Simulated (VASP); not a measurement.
Al3B2Sb:

```
Al B Sb
1.0
     4.29170    0.00000    0.00000
    -2.14585    3.71672    0.00000
     0.00000    0.00000    6.56763
Al B Sb
3 2 1
Direct
  0.33333 0.66667 0.00000
  0.66667 0.33333 0.00000
  0.00000 0.00000 0.00000
  0.33333 0.66667 0.50000
  0.66667 0.33333 0.50000
  0.00000 0.00000 0.50000
```

The cell was generated, and may not be a known phase.

```yaml
Program: VASP 6.6.1
Task: relaxation of cell and atoms
Functional: PBE
Potentials_or_basis: VASP PAW PBE potentials, release 64 (Al, B, Sb)
Cutoff: 500 eV
k_mesh: 4 × 4 × 3
Occupations: gaussian, width 0.2 eV
Spin: no spin polarisation
```

At the start: pressure 8.6 GPa; volume 17.46 Å³/atom.

Question: Where does the relaxation end?

Answer: Over 7 steps the energy falls by 372.8 meV/atom and the volume is 16.26 Å³/atom (-6.9 %); space group P6/mmm (No. 191, to 0.1 Å) before and after.

The path:
```tsv
step	energy change (eV)	largest force (eV/Å)	pressure (GPa)	volume (Å³)
1	0.0000	0.0000	8.56	104.76
2	-0.9901	0.0000	-5.94	118.86
3	-1.0027	0.0000	-6.60	119.97
4	-1.8465	0.0000	-6.94	111.39
5	-2.0114	0.0000	-6.22	107.51
6	-2.2228	0.0000	2.10	95.44
7	-2.2365	0.0000	0.09	97.57
```

Final structure:
```yaml
crystal:
  lattice:
    - [4.64696, 0.00000, 0.00000]
    - [-2.32348, 4.02438, 0.00000]
    - [0.00000, 0.00000, 5.21739]
  atoms:
    - { symbol: Al, position: [0.33333, 0.66667, 0.00000] }
    - { symbol: Al, position: [0.66667, 0.33333, 0.00000] }
    - { symbol: Al, position: [0.00000, 0.00000, 0.00000] }
    - { symbol: B, position: [0.33333, 0.66667, 0.50000] }
    - { symbol: B, position: [0.66667, 0.33333, 0.50000] }
    - { symbol: Sb, position: [0.00000, 0.00000, 0.50000] }
```

Caveat: the k points lie up to 0.40 Å⁻¹ apart in the final cell; the highest band isn't always empty, so the run may have too few bands; a cell axis changed by over 15 % at a fixed basis, so the end point is rough.

Cost: the PBE cell relaxation behind this (6 atoms in its input) took 2.9 min of wall time on one MPI rank of Intel Xeon (Emerald Rapids). The command was `mpirun -np 1 vasp_std > vasp.out`. The host was shared, so the time is rough.

A second look at the settings:

There is a warning in the output of the VASP run above:

```
Your highest band is occupied at some k-points! Unless you are
performing a calculation for an insulator or semiconductor, without
unoccupied bands, you have included TOO FEW BANDS!! Please increase
the parameter NBANDS in file INCAR to ensure that the highest band
is unoccupied at all k-points. It is always recommended to include
a few unoccupied bands to accelerate the convergence of
molecular-dynamics runs (even for insulators or semiconductors),
since the presence of unoccupied bands improves wavefunction
prediction and helps to suppress 'band-crossings'.
```

With 14 bands the highest one wasn't always empty. A run without an empty band can't tell whether further states should be occupied, and if they should, its results are off.

The run was repeated with this line in the INCAR, all else as before:

```
NBANDS = 20
```

The warning no longer appears.

|  | first run | second run |
| --- | --- | --- |
| energy per atom, σ → 0 (eV) | -3.7985 | -3.8024 |
| relaxed volume per atom (Å³) | 16.26 | 16.35 |
| relaxed length of the first cell vector (Å) | 4.647 | 4.660 |
| relaxed length of the third cell vector (Å) | 5.217 | 5.217 |

With the change the energy per atom falls by 0.0039 eV. As far as this setting goes, the second run's values are the better ones. But the second run ends far from its input cell, whose plane waves it kept, so it should be relaxed again from there. The other settings and the input cell are as before, and weren't tested.

Both runs used VASP 6.6.1, the later one in a build with local bug fixes that don't change this comparison. The second took 60 s on one core of an Intel Xeon 6975P-C, on a shared host.
